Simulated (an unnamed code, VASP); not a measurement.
# InSb5 in VASP and in the unnamed code

File INCAR:

```
SYSTEM = InSb5
PREC = Accurate
ENCUT = 600
EDIFF = 1E-6
ISMEAR = 0
SIGMA = 0.1
LREAL = .FALSE.
LASPH = .TRUE.
NELM = 60
ALGO = Normal
ISIF = 3
LWAVE = .FALSE.
LCHARG = .FALSE.
GGA = PE
IBRION = 2
NSW = 90
EDIFFG = -0.04
```

KPOINTS

```
Automatic mesh
0
G
  6 6 2
  0 0 0
```

The input POSCAR:

```
InSb5
1.0
    3.3845200536      0.0000000000      0.0000000000
    0.0000000000      3.3845200536      0.0000000000
    0.0000000000      0.0000000000     14.1813498839
In Sb
1 5
Direct
    0.5000000000      0.5000000000      0.0000000000
    0.5000000000      0.5000000000      0.3346045335
    0.5000000000      0.5000000000      0.6653954665
    0.0000000000      0.0000000000      0.1717531533
    0.0000000000      0.0000000000      0.8282468467
    0.0000000000      0.0000000000      0.5000000000
```

Input for the unnamed code:

```yaml
crystal:
  lattice:
    - [3.3845200536, 0.0, 0.0]
    - [0.0, 3.3845200536, 0.0]
    - [0.0, 0.0, 14.1813498839]
  atoms:
    - { symbol: In, position: [0.5, 0.5, 0.0] }
    - { symbol: Sb, position: [0.5, 0.5, 0.3346045335] }
    - { symbol: Sb, position: [0.5, 0.5, 0.6653954665] }
    - { symbol: Sb, position: [0.0, 0.0, 0.1717531533] }
    - { symbol: Sb, position: [0.0, 0.0, 0.8282468467] }
    - { symbol: Sb, position: [0.0, 0.0, 0.5] }
basis:
  ecutwfc: 420
kpoints:
  mp_grid: { grid: [6, 6, 2] }
hamiltonian:
  xc: pbe
scf:
  occupations: { method: gaussian, width: 0.1 }
  lower_state_search: "off"
output:
  forces: true
  stress: true
  eigenvalues: true
relax:
  adjacent_minimum: "off"
  f_tol: 0.04
  max_steps: 70
  cell: { stress_tol: 0.4 }
```

Change from the starting cell: species swapped into the Hf5Pb type (P4/mmm, No. 123).

Alike in both runs: task relaxation of cell and atoms; functional PBE; k mesh 6 × 6 × 2; occupations gaussian, width 0.1 eV; no spin polarisation.

|  | VASP | unnamed code |
| --- | --- | --- |
| version | VASP 6.6.1 | unnamed code |
| potentials or method | VASP PAW PBE potentials, release 64 (In_d, Sb), cutoff 600 eV | scalar-relativistic, plane waves, PAW |
| valence electrons in the cell | 38 | 88 |

|  | VASP | unnamed code | unnamed code less VASP |
| --- | --- | --- | --- |
| gap on the k mesh at the Fermi level, each at its own relaxed structure (eV) | none | none | - |
| relaxed volume (Å³/atom) | 27.48 | 27.57 | +0.089 |
| relaxed length of the cell vector where the two differ most in proportion (Å) | 3.370 | 3.377 | +0.0067 |

A gap of «none» marks a metal or a gap that the smearing closes. VASP's potentials hold 38 valence electrons a cell and the unnamed code's 88, so a difference there can come from the potentials and not from the codes.

Spin-orbit coupling is off throughout. Noted on VASP's run: too few bands were computed for a metal, which may touch its energy and stress.

How long it took:

- unnamed code: 42 s of wall time on 1 thread of an Arm Neoverse V1, started by `dft run input.yaml --threads 1 --pin off --max-ram 2560MiB --backend cpu --events-out ev --progress --plain --runs-dir out`.

Each time is that of a single run on a shared host, so it is rough. The unnamed code's time covers its whole relaxation, of 4 steps. The unnamed code was a development build.

Refining the calculation:

The output of the VASP run above holds a warning:

```
Your highest band is occupied at some k-points! Unless you are
performing a calculation for an insulator or semiconductor, without
unoccupied bands, you have included TOO FEW BANDS!! Please increase
the parameter NBANDS in file INCAR to ensure that the highest band
is unoccupied at all k-points. It is always recommended to include
a few unoccupied bands to accelerate the convergence of
molecular-dynamics runs (even for insulators or semiconductors),
since the presence of unoccupied bands improves wavefunction
prediction and helps to suppress 'band-crossings'.
```

With 23 bands the highest one wasn't always empty. A run without an empty band can't tell whether further states should be occupied, and if they should, its results are off.

The run was repeated with this line in the INCAR, and nothing else changed:

```
NBANDS = 33
```

The warning no longer appears.

|  | first run | second run |
| --- | --- | --- |
| energy per atom, σ → 0 (eV) | -3.6363 | -3.6460 |
| relaxed volume per atom (Å³) | 27.48 | 27.48 |
| relaxed length of the first cell vector (Å) | 3.370 | 3.380 |

With the change the energy per atom falls by 0.0097 eV. As far as this setting goes, the second run's values are the better ones. The other settings and the input cell are as before, and weren't tested.

Both runs used VASP 6.6.1, the later one in a build with local bug fixes that don't change this comparison.
